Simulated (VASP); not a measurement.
Wanted: the native input for a VASP 6.6.1 run.

| Quantity | Value |
| --- | --- |
| Task | G0W0 quasiparticle levels |
| Functional | PBE |
| Potentials or basis | VASP PAW PBE potentials, release 64 (Cd_GW, S_GW) |
| Cutoff | 500 eV |
| k mesh | 4 × 4 × 4 |
| Occupations | gaussian, width 0.01 eV |
| Spin | no spin polarisation |
| Dipole correction | no |
| GW scheme | G0W0 |
| GW iterations | 1 |
| Cutoff of the response function | 140 |
| Frequency points | 96 |
| Empty bands | 152 |
| Further INCAR settings | ALGO = EVGW0; EDIFF = 1e-08; NBANDS = 161 |

The system is CdS.

```xyz
2
Lattice="0.0000 2.7268 2.7268 2.7268 0.0000 2.7268 2.7268 2.7268 0.0000" Properties=species:S:1:pos:R:3 pbc="T T T"
Cd    0.0000    0.0000    0.0000
S     2.7268    2.7268    2.7268
```

The input as run:

POSCAR

```
CdS
1.0
    0.0000000000      2.7267765504      2.7267765504
    2.7267765504      0.0000000000      2.7267765504
    2.7267765504      2.7267765504      0.0000000000
Cd S
1 1
Direct
    0.0000000000      0.0000000000      0.0000000000
    0.5000000000      0.5000000000      0.5000000000
```

INCAR.step1

```
  PREC = Accurate
  ENCUT = 500
  EDIFF = 1E-8
  ISMEAR = 0
  SIGMA = 0.01
  LREAL = False
  LASPH = True
  NELM = 80
  ALGO = Normal
  LWAVE = True
  LCHARG = False
  GGA = PE
```

INCAR.step2

```
  PREC = Accurate
  ENCUT = 500
  EDIFF = 1E-8
  ISMEAR = 0
  SIGMA = 0.01
  LREAL = False
  LASPH = True
  NELM = 1
  ALGO = Exact
  LWAVE = True
  LCHARG = False
  GGA = PE
  NBANDS = 161
  LOPTICS = True
  ISTART = 1
```

INCAR.step3

```
  PREC = Accurate
  ENCUT = 500
  EDIFF = 1E-8
  ISMEAR = 0
  SIGMA = 0.01
  LREAL = False
  LASPH = True
  ALGO = EVGW0
  LWAVE = False
  LCHARG = False
  GGA = PE
  NELMGW = 1
  NBANDS = 161
  ENCUTGW = 140.0
  NOMEGA = 96
  PRECFOCK = Fast
  ISTART = 1
  NBANDSGW = 17
  OMEGAMAX = 20
```

KPOINTS

```
regular mesh
0
Gamma
  4 4 4
```

Potentials or basis: VASP PAW PBE potentials, release 64 (Cd_GW, S_GW).

Run with:

```bash
$ cat potpaw_PBE.64/Cd_GW/POTCAR potpaw_PBE.64/S_GW/POTCAR > POTCAR
$ cp INCAR.step1 INCAR
$ mpirun -np 1 vasp_std > vasp.out
$ cp INCAR.step2 INCAR
$ mpirun -np 1 vasp_std > vasp.out
$ cp INCAR.step3 INCAR
$ mpirun -np 1 vasp_std > vasp.out
```

Results of the run:

```yaml
Quasiparticle_gap: 0.83 eV
Least_direct_quasiparticle_gap: 2.33 eV
Band_gap_of_the_starting_levels_on_the_mesh: 0.21 eV
Least_direct_gap_of_the_starting_levels_on_the_mesh: 1.72 eV
```

Caveat: the k points lie up to 0.50 Å⁻¹ apart; screening cutoff and mesh are small and nothing is extrapolated, so the quasiparticle values aren't converged; the structure was generated, so it needn't be the stable form of CdS.

Wall time 3.4 min on 1 thread of Intel(R) Xeon(R) Platinum 8259CL CPU @ 2.50GHz (Skylake/Cascade Lake), with other jobs on the host, peak memory 0.43 GiB.

A closer look at the VASP input:

The output of the VASP run above holds a warning:

```
Automatic setting of frequency mesh for GW failed. Frequency mesh
properly not suitable for determining QP energies. Consider
increasing number of kpoints.
```

The frequency grid, with NOMEGA = 96 and OMEGAMAX = 20, is too coarse for a Kohn–Sham gap of 0.21 eV. The warning speaks of k-points, but it appears when OMEGAMAX/NOMEGA is more than about half the Kohn–Sham gap, and a denser frequency grid ends it on the same k mesh.

The run was repeated with this line in the INCAR, and nothing else changed:

```
NOMEGA = 208
```

The warning no longer appears. A third run, with NOMEGA = 320, tests whether that is enough.

|  | first run | second run | third run |
| --- | --- | --- | --- |
| quasiparticle gap (eV) | 0.83 | 0.84 | 0.85 |
| least direct quasiparticle gap (eV) | 2.33 | 2.33 | 2.36 |

Here the coarse grid did little harm: the three values of the gap lie within 0.02 eV, and those of the direct gap within 0.03 eV. That could only be known by checking. The k mesh, the bands and the response cutoff are unchanged, so this says nothing about their convergence.

All runs used VASP 6.6.1, the later ones in a build with local bug fixes that don't change this comparison. The second took 128 s on one core of an Intel Xeon 6975P-C, on a shared host.
